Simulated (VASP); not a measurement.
# CuCl (Nantokite) (F-43m) in VASP: notebook, part 2 of 3

VASP 6.6.1.

## (3) EvGW0 quasiparticle levels, PBE

POSCAR reads:

```
CuCl                                    
1.0
    0.0000000000      2.6497729772      2.6497729772
    2.6497729772      0.0000000000      2.6497729772
    2.6497729772      2.6497729772      0.0000000000
  Cu              Cl            
     1     1
Direct
     0.0000000000000000    0.0000000000000000    0.0000000000000000
     0.2500000000000000    0.2500000000000000    0.2500000000000000
```

INCAR.step1 reads:

```
PREC     = Accurate       # precision mode
ENCUT    = 500            # plane-wave cutoff, eV
EDIFF    = 1E-8           # SCF threshold, eV
ISMEAR   = 0              # smearing method
SIGMA    = 0.01           # smearing width, eV
LREAL    = F              # projectors in reciprocal space
LASPH    = T              # aspherical terms in the spheres
NELM     = 80             # most SCF steps
ALGO     = Normal         # electronic algorithm
LWAVE    = T              # write WAVECAR
LCHARG   = F              # write CHGCAR
GGA      = PE             # functional
KPAR     = 4
```

INCAR.step2 reads:

```
PREC     = Accurate       # precision mode
ENCUT    = 500            # plane-wave cutoff, eV
EDIFF    = 1E-8           # SCF threshold, eV
ISMEAR   = 0              # smearing method
SIGMA    = 0.01           # smearing width, eV
LREAL    = F              # projectors in reciprocal space
LASPH    = T              # aspherical terms in the spheres
NELM     = 1              # most SCF steps
ALGO     = Exact          # electronic algorithm
LWAVE    = T              # write WAVECAR
LCHARG   = F              # write CHGCAR
GGA      = PE             # functional
KPAR     = 4            
NBANDS   = 156            # bands
LOPTICS  = T              # frequency-dependent dielectric function
ISTART   = 1
```

INCAR.step3 reads:

```
PREC     = Accurate       # precision mode
ENCUT    = 500            # plane-wave cutoff, eV
EDIFF    = 1E-8           # SCF threshold, eV
ISMEAR   = 0              # smearing method
SIGMA    = 0.01           # smearing width, eV
LREAL    = F              # projectors in reciprocal space
LASPH    = T              # aspherical terms in the spheres
ALGO     = EVGW0          # electronic algorithm
LWAVE    = F              # write WAVECAR
LCHARG   = F              # write CHGCAR
GGA      = PE             # functional
KPAR     = 4            
NELMGW   = 4            
NBANDS   = 156            # bands
ENCUTGW  = 150            # cutoff of the response function
NOMEGA   = 48             # frequency points
PRECFOCK = Fast         
ISTART   = 1            
NBANDSGW = 17
```

KPOINTS reads:

```
regular mesh
0
Gamma
  6 6 6
```

Potentials or basis: VASP PAW PBE potentials, release 64 (Cu_GW, Cl_GW).

Run with:

```sh
$ cat potpaw_PBE.64/Cu_GW/POTCAR potpaw_PBE.64/Cl_GW/POTCAR > POTCAR
$ cp INCAR.step1 INCAR
$ mpirun -np 4 vasp_std > vasp.out
$ cp INCAR.step2 INCAR
$ mpirun -np 4 vasp_std > vasp.out
$ cp INCAR.step3 INCAR
$ mpirun -np 4 vasp_std > vasp.out
```

OUTCAR:

```text
PREC = Accurate
   ENCUT = 500
   EDIFF = 1E-8
   ISMEAR = 0
   LREAL = F
   LASPH = T
   GGA = PE
   NELMGW = 4
   ENCUTGW = 150
   PRECFOCK = Fast
   ISTART = 1

 ion  position               nearest neighbor table
   1  0.000  0.000  0.000-   2 2.29   2 2.29   2 2.29   2 2.29
   2  0.250  0.250  0.250-   1 2.29   1 2.29   1 2.29   1 2.29

  LATTYP: Found a face centered cubic cell.
 ALAT       =     5.2995459544

  Lattice vectors:

 A1 = (   0.0000000000,   2.6497729772,   2.6497729772)
 A2 = (   2.6497729772,   0.0000000000,   2.6497729772)
 A3 = (   2.6497729772,   2.6497729772,   0.0000000000)

Analysis of symmetry for initial positions (statically):
[... 5 lines left out ...]
 face centered cubic supercell.

 Subroutine GETGRP returns: Found 24 space group operations
 (whereof 24 operations were pure point group operations)
 out of a pool of 48 trial point group operations.

The static configuration has the point symmetry T_d .

Analysis of symmetry for dynamics (positions and initial velocities):
[... 5 lines left out ...]
 face centered cubic supercell.

 Subroutine GETGRP returns: Found 24 space group operations
 (whereof 24 operations were pure point group operations)
 out of a pool of 48 trial point group operations.

The dynamic configuration has the point symmetry T_d .

 Subroutine INISYM returns: Found 24 space group operations
 (whereof 24 operations are pure point group operations),
 and found     1 'primitive' translations

----------------------------------------------------------------------------------------

                                     Primitive cell

  volume of cell :      37.2097

  direct lattice vectors                    reciprocal lattice vectors
     0.000000000  2.649772977  2.649772977    -0.188695411  0.188695411  0.188695411
     2.649772977  0.000000000  2.649772977     0.188695411 -0.188695411  0.188695411
     2.649772977  2.649772977  0.000000000     0.188695411  0.188695411 -0.188695411

  length of vectors
     3.747344882  3.747344882  3.747344882     0.326830038  0.326830038  0.326830038

  position of ions in fractional coordinates (direct lattice)
     0.000000000  0.000000000  0.000000000
     0.250000000  0.250000000  0.250000000

  ion indices of the primitive-cell ions
   primitive index   ion index
                 1           1
                 2           2

----------------------------------------------------------------------------------------

 KPOINTS: regular mesh

Automatic generation of k-mesh.
 Grid dimensions read from file:
 generate k-points for:    6    6    6

 Generating k-lattice:

  Cartesian coordinates                     Fractional coordinates (reciprocal lattice)
    -0.031449235  0.031449235  0.031449235     0.166666667  0.000000000  0.000000000
     0.031449235 -0.031449235  0.031449235     0.000000000  0.166666667  0.000000000
     0.031449235  0.031449235 -0.031449235     0.000000000  0.000000000  0.166666667

  Length of vectors
     0.054471673  0.054471673  0.054471673

  Shift w.r.t. Gamma in fractional coordinates (k-lattice)
     0.000000000  0.000000000  0.000000000

 Subroutine IBZKPT returns following result:
 ===========================================

 Found     16 irreducible k-points:

 Following reciprocal coordinates:
            Coordinates               Weight
  0.000000  0.000000  0.000000      1.000000
  0.166667  0.000000  0.000000      8.000000
  0.333333  0.000000  0.000000      8.000000
  0.500000  0.000000  0.000000      4.000000
  0.166667  0.166667  0.000000      6.000000
  0.333333  0.166667  0.000000     24.000000
[... 8 lines left out ...]
 -0.333333  0.333333  0.166667     24.000000
 -0.333333  0.500000  0.166667     12.000000
   k-points           NKPTS =     16   k-points in BZ     NKDIM =    216   number of bands    NBANDS=    156
   number of dos      NEDOS =    301   number of ions     NIONS =      2
   total plane-waves  NPLWV =  21952
   dimension x,y,z NGX =    28 NGY =   28 NGZ =   28
   dimension x,y,z NGXF=    56 NGYF=   56 NGZF=   56
   ions per type =               1   1
   NGX,Y,Z   is equivalent  to a cutoff of  12.42, 12.42, 12.42 a.u.
   NGXF,Y,Z  is equivalent  to a cutoff of  24.84, 24.84, 24.84 a.u.
 SYSTEM =  unknown system
   PREC   = accura    normal or accurate (medium, high low for compatibility)
   ISTART =      1    job   : 0-new  1-cont  2-samecut
   ICHARG =      0    charge: 1-file 2-atom 10-const
   ISPIN  =      1    spin polarized calculation?
   LNONCOLLINEAR =      F non collinear calculations
   LSORBIT =      F    spin-orbit coupling
   LASPH  =      T    aspherical Exc in radial PAW
   ENCUT  =  500.0 eV  36.75 Ry    6.06 a.u.   6.83  6.83  6.83*2*pi/ulx,y,z
   NELM   =     60;   NELMIN=  2; NELMDL=  0     # of ELM steps
   EDIFF  = 0.1E-07   stopping-criterion for ELM
   LREAL  =      F    real-space projection
   EDIFFG = 0.1E-06   stopping-criterion for IOM
   NSW    =      0    number of steps for IOM
   IBRION =     -1    ionic relax: 0-MD 1-quasi-New 2-CG
   NFREE  =      0    steps in history (QN), initial steepest desc. (CG)
   ISIF   =      0    stress and relaxation
   ISYM   =      3    0-nonsym 1-usesym 2-fastsym
   POTIM  = 0.5000    time-step for ionic-motion
   TEBEG  =    0.0;   TEEND  =   0.0 temperature during run
   PSTRESS=    0.0 pullay stress
   NELECT =      18.0000    total number of electrons
   NUPDOWN=      -1.0000    fix difference up-down
   EMIN   =  10.00;   EMAX   =-10.00  energy-range for DOS
   EFERMI =   0.00;   METHOD = LEGACY
   ISMEAR =     0;   SIGMA  =   0.01  broadening in eV -4-tet -1-fermi 0-gaus
   EFERMI_NEDOS =   21; number of points for ismear=-14 and -15
   IALGO  =     38    algorithm
   IMIX   =      4    mixing-type and parameters
     AMIX     =   0.40;   BMIX     =  1.00
     AMIX_MAG =   1.60;   BMIX_MAG =  1.00
  volume/ion in A,a.u.               =      18.60       125.55
  Fermi-wavevector in a.u.,A,eV,Ry     =   1.285130  2.428543 22.470820  1.651559
  Thomas-Fermi vector in A             =   2.417282
   LORBIT       =      0    0 simple, 1 ext, 2 COOP (PROOUT), +10 PAW based schemes
   GGA     = PE    functional components
   LHFCALC =     T    Hartree Fock is set to
   PRECFOCK=fast      Normal, Fast or Accurate (Low or Medium for compatibility)
   ENCUT4O =  -1.0   cutoff for four orbital integrals eV
   NKREDX  =     1    reduce k-point grid by
   NKREDY  =     1    reduce k-point grid by
   NKREDZ  =     1    reduce k-point grid by
   AEXX    =    1.0000 exact exchange contribution
   HFSCREEN=    0.0000 screening length (either q_TF or 0.3 A-1)
   HFSCREENC=   0.0000 screening length for correlation (either q_TF or 0.3 A-1)
   ENCUTFOCK=  -1.0 apply spherical cutoff to Coloumb kernel
   IVDW    =     0    specifies the selected vdW correction
   LEPSILON=     F    determine dielectric tensor
   LRPA    =     F    only Hartree local field effects (RPA)
   LRPAFORCE           =     F    calculate RPA forces
   ENCUTGW             = 150.0    cutoff for response function in eV
   ENCUTGWSOFT         = 120.0    soft cutoff for Coulomb kernel in GW response function in eV
   ENCUTLF             =  -1.0    cutoff for local field effects
   NELMGW              =     4    number of iterations in solving QP/BSE equation
   NELMHF              =     1    number of iterations in the inner HF iteration
   NKREDLFX            =     1    NKREDLFY  =   1   NKREDLFZ  =   1
 non-spin polarized calculation
 Gauss-broadening in eV      SIGMA  =   0.01
  energy-cutoff  :      500.00
  volume of cell :       37.21
 maximum number of plane-waves:       960
  NGX = 16; NGY = 16; NGZ = 16
   NGX = 13   NGY = 13   NGZ = 13
 maximum number of plane-waves:       169

 QP shifts <psi_nk| G(iteration)W_0 |psi_nk>: iteration 1
 for sc-GW calculations column KS-energies equals QP-energies in previous step
 and V_xc(KS)=  KS-energies - (<T + V_ion + V_H > + <T+V_H+V_ion>^1  + <V_x>^1)

 k-point   1 :       0.0000    0.0000    0.0000
  band No.  KS-energies  QP-energies   sigma(KS)   V_xc(KS)     V^pw_x(r,r')   Z            occupation Imag(sigma)

      1     -13.7487     -14.4403     -15.9860     -14.9040     -24.2191       0.6392       2.0000       1.2837
      2      -1.5972      -2.5839     -16.8043     -15.3817     -21.5119       0.6936       2.0000       0.2930
      3      -1.5972      -2.5839     -16.8043     -15.3817     -21.5119       0.6936       2.0000       0.2930
      4      -1.5972      -2.5839     -16.8043     -15.3817     -21.5119       0.6936       2.0000       0.2930
      5       1.9244       0.9578     -20.4108     -18.9268     -28.4744       0.6513       2.0000       0.2178
      6       1.9244       0.9578     -20.4108     -18.9268     -28.4744       0.6513       2.0000       0.2178
[... 9 lines left out ...]
     16      16.7685      17.0497      -7.8625      -8.2174      -2.2039       0.7920       0.0000      -0.4757
     17      18.4720      18.6324      -8.0345      -8.2340      -2.6834       0.8041       0.0000      -0.6104

 k-point   2 :       0.1667    0.0000    0.0000
  band No.  KS-energies  QP-energies   sigma(KS)   V_xc(KS)     V^pw_x(r,r')   Z            occupation Imag(sigma)

      1     -13.6261     -14.3154     -16.0848     -15.0076     -24.2850       0.6400       2.0000       1.2551
      2      -2.1163      -3.1601     -15.8543     -14.3793     -20.0015       0.7077       2.0000       0.2837
      3      -1.5857      -2.5803     -16.7504     -15.3214     -21.3473       0.6960       2.0000       0.2832
      4      -1.5857      -2.5803     -16.7504     -15.3214     -21.3473       0.6960       2.0000       0.2832
      5       1.9105       0.9458     -20.3575     -18.8762     -28.4078       0.6513       2.0000       0.2192
      6       1.9105       0.9458     -20.3575     -18.8762     -28.4078       0.6513       2.0000       0.2192
[... 9 lines left out ...]
     16      16.8125      16.9282      -7.5836      -7.7282      -2.3817       0.8004       0.0000      -0.4880
     17      18.7914      19.1856      -8.5896      -9.0905      -2.7993       0.7870       0.0000      -0.6133
[... 1288 lines left out ...]
 k-point  16 :      -0.3333    0.5000    0.1667
  band No. old QP-enery  QP-energies   sigma(KS)   T+V_ion+V_H  V^pw_x(r,r')   Z            occupation Imag(sigma)

      1     -14.0983     -14.1270     -16.6371       2.4940     -24.6552       0.6415       2.0000       1.0630
      2      -4.4773      -4.4946     -14.7241      10.2227     -18.4193       0.7186       2.0000       0.2817
      3      -3.6108      -3.6282     -15.3850      11.7500     -19.0737       0.7202       2.0000       0.2369
      4      -3.1817      -3.1984     -15.6246      12.4199     -19.0929       0.7250       2.0000       0.2022
      5       0.3357       0.3052     -18.8094      19.0987     -26.2994       0.6567       2.0000       0.2419
      6       0.5076       0.4756     -20.1314      20.5898     -28.1266       0.6511       2.0000       0.2297
[... 9 lines left out ...]
     16      18.2891      18.2900     -10.5375      28.8279      -4.9009       0.7756       0.0000      -0.4839
     17      18.7194      18.7207     -11.0360      29.7571      -5.0515       0.7746       0.0000      -0.5076
```

It took 7.8 min on 4 MPI ranks of Intel Xeon 6975P-C (Granite Rapids), shared host; peak memory 0.86 GiB.

What came out:

| Quantity | Value |
| --- | --- |
| Band gap on the k mesh, mean-field level | 0.66 eV, direct |
| Quasiparticle gap | 2.28 eV |
| Least direct quasiparticle gap | 2.28 eV |

Quasiparticle gap after each update of the energies (eV): 1.88, 2.18, 2.26, 2.28

Caveat: screening cutoff and mesh are small and nothing is extrapolated, so the quasiparticle values aren't converged.

(Continued in part 3 of 3.)

Refining the calculation:

The output of the VASP run above holds a warning:

```
Automatic setting of frequency mesh for GW failed. Frequency mesh
properly not suitable for determining QP energies. Consider
increasing number of kpoints.
```

The frequency grid, with NOMEGA = 48 and OMEGAMAX left to VASP, is too coarse for a Kohn–Sham gap of 0.66 eV. The warning speaks of k-points, but it appears when OMEGAMAX/NOMEGA is more than about half the Kohn–Sham gap, and a denser frequency grid ends it on the same k mesh.

The run was repeated with these lines in the INCAR, and nothing else changed:

```
NOMEGA = 112
OMEGAMAX = 30
```

The warning no longer appears. A third run, with NOMEGA = 208, tests whether that is enough.

|  | first run | second run | third run |
| --- | --- | --- | --- |
| quasiparticle gap (eV) | 2.28 | 2.26 | 2.20 |

The gap is not yet settled: the two finer grids differ by 0.06 eV. VASP's default broadening (CSHIFT) shrinks with the grid's spacing, so finer grids also sharpen the poles, and the three values, 2.20 to 2.28 eV, show the uncertainty from this source. The k mesh, the bands and the response cutoff are unchanged, so this says nothing about their convergence.

All runs used VASP 6.6.1, the later ones in a build with local bug fixes that don't change this comparison. The second took 82 min on one core of an Intel Xeon Platinum 8375C, on a shared host.
